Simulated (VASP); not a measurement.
# Aluminum: melt and quench, part 3 of 8

Aim: melt Aluminum, cool it fast and look at the structure left behind. The start is a cell from a database of measured crystal structures.

VASP 6.6.1; PBEsol; plane waves and PAW (Al).

So far. Step 2 (Relax the host): The run ended after 2 ionic steps, 0.002 eV below its first step, once forces and stress met EDIFFG = -0.02.

**3. Molecular dynamics, ensemble rescale, TEBEG 2000 (continued)**

Rows from the run:

```csv
time (fs),T (K),potential (meV/atom)
2.0,2000,0.0
22.0,2000,147.1
42.0,2000,305.1
62.0,2000,352.4
82.0,2000,385.4
102.0,2000,372.9
122.0,2000,334.4
142.0,2000,332.9
160.0,2094,313.6
180.0,1868,341.9
200.0,1884,372.1
220.0,2124,343.2
240.0,1617,424.0
260.0,2168,433.8
280.0,2261,415.2
300.0,2028,361.7
```

Mean square displacement at the end: Al 1.3 Å².

Positions (Å) and forces (eV/Å) at 300.0 fs:

```xyz
36
Lattice="0.000 6.088 6.088 6.088 0.000 6.088 8.117 8.117 0.000" Properties=species:S:1:pos:R:3:forces:R:3 pbc="T T T"
Al    7.518   13.409    5.920    0.198    0.984    0.100
Al    2.357    1.863    0.783    0.035   -0.428   -1.384
Al    4.814    8.813    6.078   -1.801    1.316    4.113
Al   11.512    5.979    6.417   -0.365   -1.024    1.844
Al    9.811    7.693    2.286    1.337    0.025   -0.310
Al    4.219    7.681    8.505    0.327    1.446    1.270
Al    5.299    4.293    2.996    1.439   -3.553   -1.775
Al    7.675    5.751    2.015   -0.612    0.161    0.764
Al    4.336    5.555    9.776   -0.177   -0.125   -0.366
Al    6.287    1.954    4.901   -0.027   -1.263   -1.080
Al    7.554    4.120    4.055    1.894    0.543    0.138
Al   10.761   11.781   10.219   -1.519   -0.267   -1.190
Al    6.029    1.818    7.473   -0.500   -0.439    0.848
Al    3.063    4.308    1.459    0.017    0.517    0.027
Al    4.387    6.183    3.476   -1.268    2.190    0.282
Al   12.256    8.131    8.033   -1.051   -0.697   -1.133
Al    1.682    2.512    3.399    1.034   -0.302    0.117
Al    3.524    3.915    4.896    0.375    1.911   -1.011
Al    6.203    7.173    5.193    0.289   -2.190    0.112
Al    7.947    8.209    3.780    0.722    0.747    0.586
Al   11.835    9.910    5.825    0.969   -1.720   -0.179
Al    6.091    4.108    6.092    0.674    0.407    0.410
Al    8.461    6.242    5.602    0.293   -2.367   -2.694
Al   10.242    8.204    5.475   -1.244   -0.742   -0.508
Al    6.733    5.087    8.504   -0.013    0.117   -0.257
Al    1.646    5.766    4.754    0.890    1.180   -0.760
Al    9.301    8.163   10.134   -2.017    0.826    0.469
Al    5.490    9.298    3.994    0.673    1.612   -2.161
Al    9.562   12.055    6.407    0.647   -1.274    0.044
Al    4.579    5.820    6.852   -1.244    0.747   -0.071
Al    7.818    9.872    6.113   -0.497   -0.571    0.058
Al    7.391   11.111    3.891   -0.268    0.870    0.023
Al   11.956   11.447    7.722   -0.349    1.085    1.114
Al    6.848    8.344    8.394   -0.901    0.069   -0.398
Al    8.797    7.215    7.581    1.581    0.460    2.404
Al    9.665    9.864    7.977    0.464   -0.257    0.554
```

This step gave:

```yaml
electronic_cycles: 617
electrons: 108
mean_temperature_over_the_second_half: 1993 K
mean_potential_energy_over_the_second_half: -3.760 eV/atom
```

Second half of the stage. The pair distribution g(r), Al-Al by r; read off at these points:

```csv
r (Å),"pair distribution g(r), Al-Al"
2.000,0
2.250,0.289
2.500,2.13
2.700,2.46
2.750,2.42
3.000,1.54
3.250,0.939
3.500,0.681
3.750,0.617
4.000,0.613
4.250,0.838
4.500,0.958
4.750,1.20
4.843,1.26
5.000,1.23
5.250,1.18
5.500,1.04
5.750,0.936
```

Beyond half the shortest lattice vector, 4.3 Å, g(r) counts periodic images.

From every step, with the plain mean of all displacements taken off; figures from the saved frames alone differ a little. Table of mean square displacement, Al by time:

```csv
time (fs),"mean square displacement, Al (Å²)"
10,0.017
20,0.0622
30,0.130
40,0.210
50,0.291
60,0.368
70,0.440
80,0.503
90,0.558
100,0.609
110,0.658
120,0.705
130,0.749
140,0.791
150,0.836
160,0.887
170,0.951
180,1.03
190,1.12
200,1.22
210,1.30
220,1.37
230,1.42
240,1.45
250,1.46
260,1.44
270,1.40
280,1.37
290,1.34
```

Wall times in the study that this comes from, which may hold more runs than are used here (VASP, PBEsol, Al), all on 4 MPI ranks of AMD EPYC 7R43 (Zen 3), shared host:

| run | atoms | k-mesh | cutoff | wall time |
| --- | --- | --- | --- | --- |
| cell relaxation | 1 | 8×8×8 | 350 eV | 3 s |
| dynamics of 150 steps | 36 | 2×2×2 | 220 eV | 28 min |
| dynamics of 300 steps | 36 | 2×2×2 | 220 eV | 53 min |
| dynamics of 72 steps | 36 | 2×2×2 | 220 eV | 11 min |
| relaxation of atoms | 36 | 2×2×2 | 300 eV | 15 min |
| SCF and DOS | 36 | 2×2×2 | 300 eV | 59 s |

**Correction: the k mesh of a metal's dynamics**

The dynamics of Al at PBEsol with SIGMA = 0.1723 has a 2×2×2 mesh on 36 atoms. A supercell needs fewer k points than a small cell, but a metal's forces depend on its Fermi surface, which so few points may not resolve. VASP doesn't warn of that. Single points on the positions of the run's POSCAR and of its CONTCAR, with a tighter EDIFF, measure it:

| k mesh | r.m.s. force error at CONTCAR (meV/Å) | energy at CONTCAR less that at POSCAR (meV/atom) | wall time |
| --- | --- | --- | --- |
| 2×2×2 | 55.7 | 361.7 | 36 s on 4 ranks, 2 runs |
| 3×3×3 | 13.9 | 350.4 | 1.7 min on 4 ranks, 2 runs |
| 4×4×4 | 9.5 | 356.2 | 3.2 min on 4 ranks, 2 runs |
| 5×5×5 | 6.1 | 352.1 | 3.7 min on 4 ranks, 2 runs |
| 6×6×6 | reference | 352.5 | 4.8 min on 8 ranks, 2 runs |

On the first mesh the force components are off by 56 meV/Å (4.9 % of the r.m.s. force), and the energy difference by 9.2 meV/atom. On 4×4×4 those errors are 9.5 meV/Å (0.84 % of the r.m.s. force) and 3.7 meV/atom.

Below, "first run" is the dynamics of Al at PBEsol with SIGMA = 0.1723, whose input and log are not printed here. The rerun repeats the dynamics from the same start on the 4×4×4 mesh. Changes from the first run's INCAR to the rerun's:

```diff
-KPAR = 4
+KPAR = 32
```

The rerun's KPOINTS:

```
Automatic mesh
0
Gamma
4 4 4
0 0 0
```

KPAR sets how the ranks divide the work, and VASP may round the number of bands up to suit it. The runs side by side (means are over each run's second half):

| run | k mesh | mean temperature (K) | mean potential energy above the first step (meV/atom) | wall time |
| --- | --- | --- | --- | --- |
| first run | 2×2×2 | 1993 | 378.2 | 28 min on 4 ranks |
| the same again | 2×2×2 | 1993 | 378.2 | 20 min on 8 ranks |
| rerun | 4×4×4 | 2008 | 372.6 | 24 min on 32 ranks |

The first run was on 4 MPI ranks of AMD EPYC 7R43 (Zen 3), shared host. The later ones used another build of VASP 6.6.1, on AMD EPYC (Zen 3 and Zen 4) in virtual machines on shared hosts, so their times compare only roughly.

The mean temperature goes from 1993 to 2008 K and the mean potential energy above the first step goes from 378.2 to 372.6 meV/atom. Values from runs this short scatter by chance, so the single points are the cleaner test. An error of the size that they show can bias averages and structure, though runs this short can't measure by how much. Later steps weren't repeated from the new trajectory.

(Continued in part 4 of 8.)

[Lines on the potential files, build, host, timing and source positions are cut from VASP's logs without a mark.]

[Logs are printed without paths, hosts, clocks, repeated set-up lines and the standing remarks that a program may print on its own settings, such as how far it seeks lower states.]

[Hosts, paths, dates, database ids (printed as entryN), source tags and the programs' standing remarks are cut or masked in the printed files.]

[Runs that stopped without an error message from VASP are left out.]
